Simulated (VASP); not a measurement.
# Germanium: GW quasiparticle gap, part 2 of 4

Wanted: how far GW moves the Kohn-Sham levels of Germanium. The cell has space group Fd-3m. The start is a cell from a database of measured crystal structures.

VASP 6.6.1, plane waves and PAW; the level of theory is named at each step.

So far, gap on the k-mesh (eV): step 3 (empty bands) 0.433.

### Step 4. G0W0, bands in the sums 48

This step: G0W0 on r2SCAN; plane waves and PAW (Ge_d_GW) (VASP 6.6.1).

One pass of GW corrects the levels to first order, with G and W from the starting orbitals.

INCAR

```
SYSTEM = Ge
PREC = Accurate
ENCUT = 400
ISMEAR = 0
SIGMA = 0.01
LREAL = .FALSE.
METAGGA = R2SCAN
LASPH = .TRUE.
NBANDS = 48
ALGO = EVGW0
NELMGW = 1
ENCUTGW = 200
NOMEGA = 64
PRECFOCK = Fast
NBANDSGW = 24
LWAVE = .FALSE.
LCHARG = .FALSE.
```

POSCAR

```
Ge
1.0
    0.0000000000      2.8289100000      2.8289100000
    2.8289100000      0.0000000000      2.8289100000
    2.8289100000      2.8289100000      0.0000000000
Ge
2
Direct
    0.7500000000      0.7500000000      0.7500000000
    0.5000000000      0.5000000000      0.5000000000
```

KPOINTS

```
Automatic mesh
0
Gamma
4 4 4
0 0 0
```

PAW data sets: Ge_d_GW (PBE family, release 64).

Started as:

```console
$ mpirun -np 8 vasp_std
```

The log of the run:

```text
[banner, memory and clock lines left out]
running    8 mpi-ranks, on    1 nodes
 distrk:  each k-point on    8 cores,    1 groups
 distr:  one band on    1 cores,    8 groups

 POSCAR found type information on POSCAR Ge
 POSCAR found :  1 types and       2 ions
 [... a notice as in an earlier step ...]

 [... a notice as in an earlier step ...]

|                                                                             |
|           W    W    AA    RRRRR   N    N  II  N    N   GGGG   !!!           |
|           W    W   A  A   R    R  NN   N  II  NN   N  G    G  !!!           |
|           W    W  A    A  R    R  N N  N  II  N N  N  G       !!!           |
|           W WW W  AAAAAA  RRRRR   N  N N  II  N  N N  G  GGG   !            |
|           WW  WW  A    A  R   R   N   NN  II  N   NN  G    G                |
|           W    W  A    A  R    R  N    N  II  N    N   GGGG   !!!           |
|                                                                             |
|     The default for ENCUTGWSOFT is different in this version of VASP.       |
|     please manually set ENCUTGWSOFT =200 in the INCAR file.                 |
|                                                                             |

 LDA part: xc-table for (None), standard interpolation
 found WAVECAR, reading the header
 POSCAR, INCAR and KPOINTS ok, starting setup
 FFT: planning ... GRIDC
 FFT: planning ... GRID_SOFT
 FFT: planning ... GRID
 reading WAVECAR
 the WAVECAR file was read successfully
 initial charge from wavefunction
 available memory per node:     59.84 GB, setting MAXMEM to     61278

 The Fermi energy was updated, please check that it is located mid-gap
 values below the HOMO (VB) or above the LUMO (CB) will cause erroneous energies
 E-fermi :   2.9964

 calculate exact exchange contribution
 the WAVEDER file was read successfully
|                                                                             |
|           W    W    AA    RRRRR   N    N  II  N    N   GGGG   !!!           |
|           W    W   A  A   R    R  NN   N  II  NN   N  G    G  !!!           |
|           W    W  A    A  R    R  N N  N  II  N N  N  G       !!!           |
|           W WW W  AAAAAA  RRRRR   N  N N  II  N  N N  G  GGG   !            |
|           WW  WW  A    A  R   R   N   NN  II  N   NN  G    G                |
|           W    W  A    A  R    R  N    N  II  N    N   GGGG   !!!           |
|                                                                             |
|     Automatic setting of frequency mesh for GW failed. Frequency mesh       |
|     properly not suitable for determining QP energies. Consider             |
|     increasing number of kpoints.                                           |
|                                                                             |

energies w=
    0.000    0.000    0.288    0.000    0.576    0.000    0.862    0.000
    1.147    0.000    1.429    0.000    1.707    0.000    1.983    0.000
    2.255    0.000    2.524    0.000    2.788    0.000    3.049    0.000
    3.306    0.000    3.560    0.000    3.811    0.000    4.058    0.000
    4.304    0.000    4.547    0.000    4.788    0.000    5.028    0.000
    5.267    0.000    5.506    0.000    5.746    0.000    5.986    0.000
    6.228    0.000    6.472    0.000    6.719    0.000    6.970    0.000
    7.225    0.000    7.486    0.000    7.753    0.000    8.027    0.000
    8.310    0.000    8.602    0.000    8.907    0.000    9.223    0.000
    9.555    0.000    9.904    0.000   10.272    0.000   10.661    0.000
   11.077    0.000   11.521    0.000   11.999    0.000   12.516    0.000
   13.079    0.000   13.695    0.000   14.373    0.000   15.127    0.000
   15.969    0.000   16.920    0.000   18.002    0.000   19.247    0.000
   20.697    0.000   22.407    0.000   24.457    0.000   26.958    0.000
   30.078    0.000   34.078    0.000   39.384    0.000   46.754    0.000
   57.660    0.000   75.415    0.000  109.325    0.000  199.481    0.000
 responsefunction array rank=     304
 LDA part: xc-table for (None), standard interpolation

 min. memory requirement per mpi rank    171.3 MB, per node   1370.4 MB

 allocating   8 responsefunctions rank=   304
 shmem allocating  64 responsefunctions rank=   304
 response function shared by NCSHMEM nodes    1
 Doing            8  frequencies on each core in blocks of           64
NQ=   1    0.0000    0.0000    0.0000,
|.........|.........|.........|.........|.........|.........|.........|.........
 performed         79000 updates of chi_q(r,r)
[... 26 lines left out ...]
|.........|.........|.........|.........|.........|.........|.........|.........
 performed       1110000 updates of chi_q(r,r)
 total number of BLAS operations        753.91 Gflops
 resolving degeneracies of screened two electron integrals

 calculate QP shifts <psi_nk| G(iteration)W_0 |psi_nk>: iteration 1
 entering main loop
```

Elapsed: 13 s, on 8 MPI ranks of Intel Xeon 6975P-C (Granite Rapids), shared host; peak memory 1.9 GiB.

OUTCAR, selected parts (step 4):

```text
 Found      8 irreducible k-points:

   k-points           NKPTS =      8   k-points in BZ     NKDIM =     64   number of bands    NBANDS=     48

   NELECT =      28.0000    total number of electrons

 E-fermi :   2.9964

 QP shifts <psi_nk| G(iteration)W_0 |psi_nk>: iteration 1
 for sc-GW calculations column KS-energies equals QP-energies in previous step
 and V_xc(KS)=  KS-energies - (<T + V_ion + V_H > + <T+V_H+V_ion>^1  + <V_x>^1)
 k-point   1 :       0.0000    0.0000    0.0000
  band No.  KS-energies  QP-energies   sigma(KS)   V_xc(KS)     V^pw_x(r,r')   Z            occupation Imag(sigma)
    ...
     11     -10.5346     -10.2347     -11.4211     -11.8631     -17.8911       0.6786       2.0000       0.9805
     12       2.7797       2.9266     -11.9835     -12.1702     -13.4010       0.7869       2.0000       0.0567
     13       2.7797       2.9266     -11.9835     -12.1702     -13.4010       0.7869       2.0000       0.0567
     14       2.7797       2.9266     -11.9835     -12.1702     -13.4010       0.7869       2.0000       0.0567
     15       3.2130       4.1644     -11.2720     -12.4944      -7.9690       0.7783       0.0000      -0.0629
     16       5.4852       5.9913      -9.9677     -10.6211      -6.3150       0.7746       0.0000      -0.1005
     17       5.4852       5.9913      -9.9677     -10.6211      -6.3150       0.7746       0.0000      -0.1005
     18       5.4852       5.9913      -9.9677     -10.6211      -6.3150       0.7746       0.0000      -0.1005
    ...

 k-point   2 :       0.2500    0.0000    0.0000
  band No.  KS-energies  QP-energies   sigma(KS)   V_xc(KS)     V^pw_x(r,r')   Z            occupation Imag(sigma)
    ...
     11      -9.7548      -9.4600     -11.5077     -11.9376     -17.6857       0.6859       2.0000       0.9124
     12      -2.0611      -1.8452     -11.5605     -11.8502     -14.3490       0.7452       2.0000       0.1764
     13       1.8413       1.9782     -11.6670     -11.8431     -13.2477       0.7773       2.0000       0.0660
     14       1.8413       1.9782     -11.6670     -11.8431     -13.2477       0.7773       2.0000       0.0660
     15       3.7231       4.3326     -10.2083     -10.9864      -6.8197       0.7833       0.0000      -0.0732
     16       6.6380       7.1115     -10.0661     -10.6808      -6.1454       0.7704       0.0000      -0.1284
     17       6.6380       7.1115     -10.0661     -10.6808      -6.1454       0.7704       0.0000      -0.1284
     18       8.8758       9.3452     -10.2998     -10.9134      -5.8477       0.7650       0.0000      -0.2146
    ...

 k-point   3 :       0.5000    0.0000    0.0000
  band No.  KS-energies  QP-energies   sigma(KS)   V_xc(KS)     V^pw_x(r,r')   Z            occupation Imag(sigma)
    ...
     11      -8.3373      -8.0485     -11.8412     -12.2518     -17.4569       0.7033       2.0000       0.7541
     12      -5.1019      -4.9205     -11.1306     -11.3824     -15.3254       0.7202       2.0000       0.4249
     13       1.2833       1.4032     -11.6190     -11.7746     -13.4308       0.7703       2.0000       0.0776
     14       1.2833       1.4032     -11.6190     -11.7746     -13.4308       0.7703       2.0000       0.0776
     15       3.2337       3.8075     -10.1521     -10.8813      -6.8673       0.7870       0.0000      -0.0707
     16       6.7763       7.1550      -9.6448     -10.1341      -5.6231       0.7739       0.0000      -0.1330
     17       6.7763       7.1550      -9.6448     -10.1341      -5.6231       0.7739       0.0000      -0.1330
     18      10.4044      10.1740      -7.4235      -7.1292      -2.4226       0.7828       0.0000      -0.2888
    ...

[... 8 parts as in an earlier step ...]

[... 5 further parts left out ...]
```

This step gave:

```yaml
quasiparticle_gap_on_the_mesh: 0.8809 eV
smallest_direct_quasiparticle_gap_on_the_mesh: 1.238 eV
gap_of_the_starting_orbitals_on_the_mesh: 0.4333 eV
```

GW takes the gap from 0.433 to 0.881 eV. The band edges change places after GW: the least gap now runs from band 12 at Γ to band 15 at (0.5, 0, 0), while the states that bound the starting gap (band 12 at Γ, band 15 at Γ) lie 1.238 eV apart. Spin-orbit coupling is left out. The value holds for 48 bands, ENCUTGW = 200 eV and this mesh, and isn't shown to be converged in them. VASP warns that the automatic setting of its frequency mesh failed and advises more k points, so the value is in doubt.

### Step 5. Empty bands

This step: r2SCAN; plane waves and PAW (Ge_d_GW) (VASP 6.6.1).

The empty bands are made again, for the run that follows.

INCAR

```
SYSTEM = Ge
PREC = Accurate
ENCUT = 400
ISMEAR = 0
SIGMA = 0.01
LREAL = .FALSE.
METAGGA = R2SCAN
LASPH = .TRUE.
NBANDS = 64
ALGO = Exact
NELM = 1
LWAVE = .TRUE.
LCHARG = .FALSE.
LOPTICS = .TRUE.
NEDOS = 1000
CSHIFT = 0.1
```

POSCAR is that of step 4.

KPOINTS is that of step 4.

Started as:

```console
$ mpirun -np 8 vasp_std
```

The log of the run:

```text
[banner, memory and clock lines left out]
running    8 mpi-ranks, on    1 nodes
[...]
[... a notice as in an earlier step ...]

 [... a notice as in an earlier step ...]

 LDA part: xc-table for (None), standard interpolation
 found WAVECAR, reading the header
  number of bands has changed, file:    20 present:    64
  trying to continue reading WAVECAR, but it might fail
 POSCAR, INCAR and KPOINTS ok, starting setup
[...]
reading WAVECAR
 random initialization beyond band           20
 the WAVECAR file was read successfully
 initial charge from wavefunction
 entering main loop
       N       E                     dE             d eps       ncg     rms          rms(c)
DIA:   1    -0.275048919211E+02   -0.27505E+02    0.00000E+00     0   0.000E+00
   1 F= -.27504892E+02 E0= -.27504892E+02  d E =-.562795E-15
 writing wavefunctions
 optical routines
 imaginary and real dielectric function
 direction            1
 direction            2
 direction            3
```

Run time: 4.4 s. Hardware: 8 MPI ranks; peak memory 1.1 GiB; 28 s of CPU time.

From OUTCAR (step 5):

```text
  Total        0.0899969      0.0899969      0.0899969      0.0000000     -0.0000000      0.0000000
  in kB        3.1845705      3.1845705      3.1845705      0.0000000     -0.0000000      0.0000000
  external PRESSURE =       3.1845705 kB  Pullay stress =       0.0000000 kB

 POSITION                                       TOTAL-FORCE (eV/Angst)
 -----------------------------------------------------------------------------------
      4.24336      4.24336      4.24336         0.000000      0.000000     -0.000000
      2.82891      2.82891      2.82891        -0.000000     -0.000000      0.000000
 -----------------------------------------------------------------------------------
    total drift:                                0.000000      0.000000      0.000000

  FREE ENERGIE OF THE ION-ELECTRON SYSTEM (eV)
  ---------------------------------------------------
  free  energy   TOTEN  =       -27.5048919211 eV

  energy  without entropy=      -27.5048919211  energy(sigma->0) =      -27.50489192

[... 1 part as in an earlier step ...]

[... 2 further parts left out ...]
[key lines of the parts left out:]
E-fermi :   2.8315
```

WAVECAR now holds 64 bands for 28 electrons.

### Step 6. G0W0, bands in the sums 64

This step: G0W0 on r2SCAN; plane waves and PAW (Ge_d_GW) (VASP 6.6.1).

The sums now run over 64 bands at the same response cutoff.

INCAR

```
SYSTEM = Ge
PREC = Accurate
ENCUT = 400
ISMEAR = 0
SIGMA = 0.01
LREAL = .FALSE.
METAGGA = R2SCAN
LASPH = .TRUE.
NBANDS = 64
ALGO = EVGW0
NELMGW = 1
ENCUTGW = 200
NOMEGA = 64
PRECFOCK = Fast
NBANDSGW = 24
LWAVE = .FALSE.
LCHARG = .FALSE.
```

POSCAR is that of step 5.

KPOINTS is that of step 5.

Started as:

```console
$ mpirun -np 8 vasp_std
```

The log of the run:

```text
[banner, memory and clock lines left out]
running    8 mpi-ranks, on    1 nodes
[...]
[... a notice as in an earlier step ...]

 [... a notice as in an earlier step ...]

 [... a notice as in an earlier step ...]

 LDA part: xc-table for (None), standard interpolation
 found WAVECAR, reading the header
 POSCAR, INCAR and KPOINTS ok, starting setup
[...]
reading WAVECAR
 the WAVECAR file was read successfully
 initial charge from wavefunction
 available memory per node:     59.86 GB, setting MAXMEM to     61299

 The Fermi energy was updated, please check that it is located mid-gap
 values below the HOMO (VB) or above the LUMO (CB) will cause erroneous energies
 E-fermi :   2.9964

 calculate exact exchange contribution
 the WAVEDER file was read successfully
 [... a notice as in an earlier step ...]

energies w=
    0.000    0.000    0.288    0.000    0.576    0.000    0.862    0.000
    1.147    0.000    1.428    0.000    1.707    0.000    1.983    0.000
[...]
total number of BLAS operations        317.42 Gflops
NQ=   4    0.2500    0.2500    0.0000,
|.........|.........|.........|.........|.........|.........|.........|.........
[... 13 lines left out ...]
 total number of BLAS operations        928.61 Gflops
NQ=   8   -0.2500    0.5000    0.2500,
|.........|.........|.........|.........|.........|.........|.........|.........
 performed       1550000 updates of chi_q(r,r)
 total number of BLAS operations       1050.32 Gflops
 resolving degeneracies of screened two electron integrals

 calculate QP shifts <psi_nk| G(iteration)W_0 |psi_nk>: iteration 1
 entering main loop
```

Elapsed: 15 s, on 8 MPI ranks; peak memory 2 GiB; 1.7 min of CPU time.

OUTCAR, selected parts (step 6):

```text
 QP shifts <psi_nk| G(iteration)W_0 |psi_nk>: iteration 1
 for sc-GW calculations column KS-energies equals QP-energies in previous step
 and V_xc(KS)=  KS-energies - (<T + V_ion + V_H > + <T+V_H+V_ion>^1  + <V_x>^1)
 k-point   1 :       0.0000    0.0000    0.0000
  band No.  KS-energies  QP-energies   sigma(KS)   V_xc(KS)     V^pw_x(r,r')   Z            occupation Imag(sigma)
    ...
     11     -10.5346     -10.3394     -11.5757     -11.8631     -17.8911       0.6793       2.0000       0.9572
     12       2.7797       2.7785     -12.1717     -12.1702     -13.4010       0.7855       2.0000       0.0598
     13       2.7797       2.7785     -12.1717     -12.1702     -13.4010       0.7855       2.0000       0.0598
     14       2.7797       2.7785     -12.1717     -12.1702     -13.4010       0.7855       2.0000       0.0598
     15       3.2130       3.9847     -11.5011     -12.4944      -7.9690       0.7769       0.0000      -0.0630
     16       5.4852       5.8516     -10.1471     -10.6211      -6.3150       0.7730       0.0000      -0.0965
     17       5.4852       5.8516     -10.1471     -10.6211      -6.3150       0.7730       0.0000      -0.0965
     18       5.4852       5.8516     -10.1471     -10.6211      -6.3150       0.7730       0.0000      -0.0965
    ...

[... 1 part as in an earlier step ...]

[... 2 further parts left out ...]
[key lines of the parts left out:]
E-fermi :   2.9964
```

The gap is now 0.887 eV, +6 meV against the GW run before. The band edges change places after GW: the least gap now runs from band 12 at Γ to band 15 at (0.5, 0, 0), while the states that bound the starting gap (band 12 at Γ, band 15 at Γ) lie 1.206 eV apart. Spin-orbit coupling is left out. VASP warns that the automatic setting of its frequency mesh failed and advises more k points, so the value is in doubt.

### Step 7. Empty bands

This step: r2SCAN; plane waves and PAW (Ge_d_GW) (VASP 6.6.1).

The empty bands are made again, for the run that follows.

INCAR

```
SYSTEM = Ge
PREC = Accurate
ENCUT = 400
ISMEAR = 0
SIGMA = 0.01
LREAL = .FALSE.
METAGGA = R2SCAN
LASPH = .TRUE.
NBANDS = 88
ALGO = Exact
NELM = 1
LWAVE = .TRUE.
LCHARG = .FALSE.
LOPTICS = .TRUE.
NEDOS = 1000
CSHIFT = 0.1
```

POSCAR is that of step 6.

KPOINTS is that of step 6.

Started as:

```console
$ mpirun -np 8 vasp_std
```

The log of the run:

```text
[banner, memory and clock lines left out]
running    8 mpi-ranks, on    1 nodes
[...]
[... a notice as in an earlier step ...]

 [... a notice as in an earlier step ...]

 LDA part: xc-table for (None), standard interpolation
 found WAVECAR, reading the header
  number of bands has changed, file:    20 present:    88
  trying to continue reading WAVECAR, but it might fail
 POSCAR, INCAR and KPOINTS ok, starting setup
[...]
reading WAVECAR
 random initialization beyond band           20
 the WAVECAR file was read successfully
 initial charge from wavefunction
 entering main loop
       N       E                     dE             d eps       ncg     rms          rms(c)
[... 1 cycle as in an earlier step ...]
   1 F= -.27504892E+02 E0= -.27504892E+02  d E =-.953568E-20
 writing wavefunctions
 optical routines
 imaginary and real dielectric function
 direction            1
 direction            2
 direction            3
```

It took 4.6 s on 8 MPI ranks; peak memory 1.1 GiB.

Parts of OUTCAR (step 7):

```text
  Total        0.0899969      0.0899969      0.0899969      0.0000000     -0.0000000     -0.0000000
  in kB        3.1845702      3.1845702      3.1845702      0.0000000     -0.0000000     -0.0000000
  external PRESSURE =       3.1845702 kB  Pullay stress =       0.0000000 kB

[... 4 parts as in an earlier step ...]

[... 2 further parts left out ...]
[key lines of the parts left out:]
E-fermi :   2.8412
```

WAVECAR now holds 88 bands for 28 electrons.

### Correction: the frequency grid was too coarse

One thing was left open. The log of the run of step 4 says:

```text
|     Automatic setting of frequency mesh for GW failed. Frequency mesh       |
|     properly not suitable for determining QP energies. Consider             |
|     increasing number of kpoints.                                           |
```

NOMEGA = 64 has to cover frequencies up to 199 eV, and near 10 eV its points are 0.37 eV apart. Its first step, 0.29 eV, is too large beside a starting gap of 0.43 eV. The warning suggests more k points, but the grid itself can be refined on the same mesh. Unless CSHIFT is set, fewer frequencies also mean a wider broadening of the response, and a wide broadening shifts the quasiparticle levels.

The rerun takes more frequencies, sets the end of the grid's dense part (OMEGAMAX), and fixes CSHIFT so that grid and broadening can be tested one at a time. After a fresh ground state and empty bands, the GW step runs with these changes:

```diff
-NOMEGA = 64
+NOMEGA = 384
+MAXMEM = 1400
+OMEGAMAX = 30
+CSHIFT = 0.2
```

MAXMEM only caps each rank's memory. Started by `mpirun -np 8 vasp_std`, it gives these band edges in OUTCAR:

```text
 k-point   1 :       0.0000    0.0000    0.0000
  band No.  KS-energies  QP-energies   sigma(KS)   V_xc(KS)     V^pw_x(r,r')   Z            occupation Imag(sigma)
    ...
     14       2.7797       2.9439     -11.9590     -12.1702     -13.4010       0.7777       2.0000       0.0279
    ...
 k-point   3 :       0.5000    0.0000    0.0000
  band No.  KS-energies  QP-energies   sigma(KS)   V_xc(KS)     V^pw_x(r,r')   Z            occupation Imag(sigma)
    ...
     15       3.2337       3.7928     -10.1634     -10.8813      -6.8673       0.7789       0.0000      -0.0380
```

All runs of the test:

| run | NOMEGA | OMEGAMAX (eV) | CSHIFT (eV) | spacing near 10 eV (eV) | grid warning | gap (eV) | wall time |
| --- | --- | --- | --- | --- | --- | --- | --- |
| first run | 64 | default | default | 0.37 | yes | 0.881 | 13 s |
| the same again | 64 | default | default | 0.37 | yes | 0.881 | 32 s |
| test | 192 | 30 | 0.4 | 0.16 | no | 0.871 | 53 s |
| test | 192 | 30 | 0.2 | 0.16 | no | 0.852 | 50 s |
| rerun | 384 | 30 | 0.2 | 0.15 | no | 0.849 | 85 s |

Doubling the grid from 192 to 384 points moves the gap by 3 meV, and the warning is gone. By the logs the larger grid is hardly any finer near 10 eV, so it doesn't test the spacing there. Halving the broadening from 0.4 to 0.2 eV moves it by 18 meV. Apart from that spacing, the rerun is converged in the frequency integration to about 0.02 eV. Differences are taken before rounding. The first run was on 8 MPI ranks of Intel Xeon 6975P-C (Granite Rapids), shared host. The new runs used another build of VASP 6.6.1, on 8 MPI ranks of AMD EPYC (Zen 3) in a virtual machine, shared host.

Each of these GW runs was repeated in this way:

| run | first gap (eV) | rerun (eV) | change (eV) | direct gap (eV) | NOMEGA | last doubling (eV) | wall time, on various hosts |
| --- | --- | --- | --- | --- | --- | --- | --- |
| G0W0 on r2SCAN, 48 bands (step 4) | 0.881 | 0.849 | -0.032 | 1.238 → 1.207 | 64 → 384 | -0.003 | 13 s (8 ranks) → 85 s (8 ranks) |
| G0W0 on r2SCAN, 64 bands (step 6) | 0.887 | 0.858 | -0.029 | 1.206 → 1.180 | 64 → 384 | -0.003 | 15 s (8 ranks) → 2.3 min (8 ranks) |

The coarse grids put every gap about 0.03 eV too high. The reruns' values replace them. Differences between these gaps change by up to 0.003 eV. Any other number above that rests on the quasiparticle levels is still that of the coarse grid. The reruns keep the bands, response cutoff and k mesh of the first, so they say nothing about convergence in those.

(Part 2 of 4 ends here.)

[Lines on the potential files, build, host, timing and source positions are cut from VASP's logs without a mark.]

[Logs are printed without paths, hosts, clocks, repeated set-up lines and the standing remarks that a program may print on its own settings, such as how far it seeks lower states.]

[Hosts, paths, dates, database ids (printed as entryN), source tags and the programs' standing remarks are cut or masked in the printed files.]

[Pressures printed for these runs are not shown converged in the cutoff: they can be off by several GPa and have the wrong sign.]

[In band tables of VASP the shares of atoms and orbitals are scaled to a sum of 1 inside the atoms' spheres.]
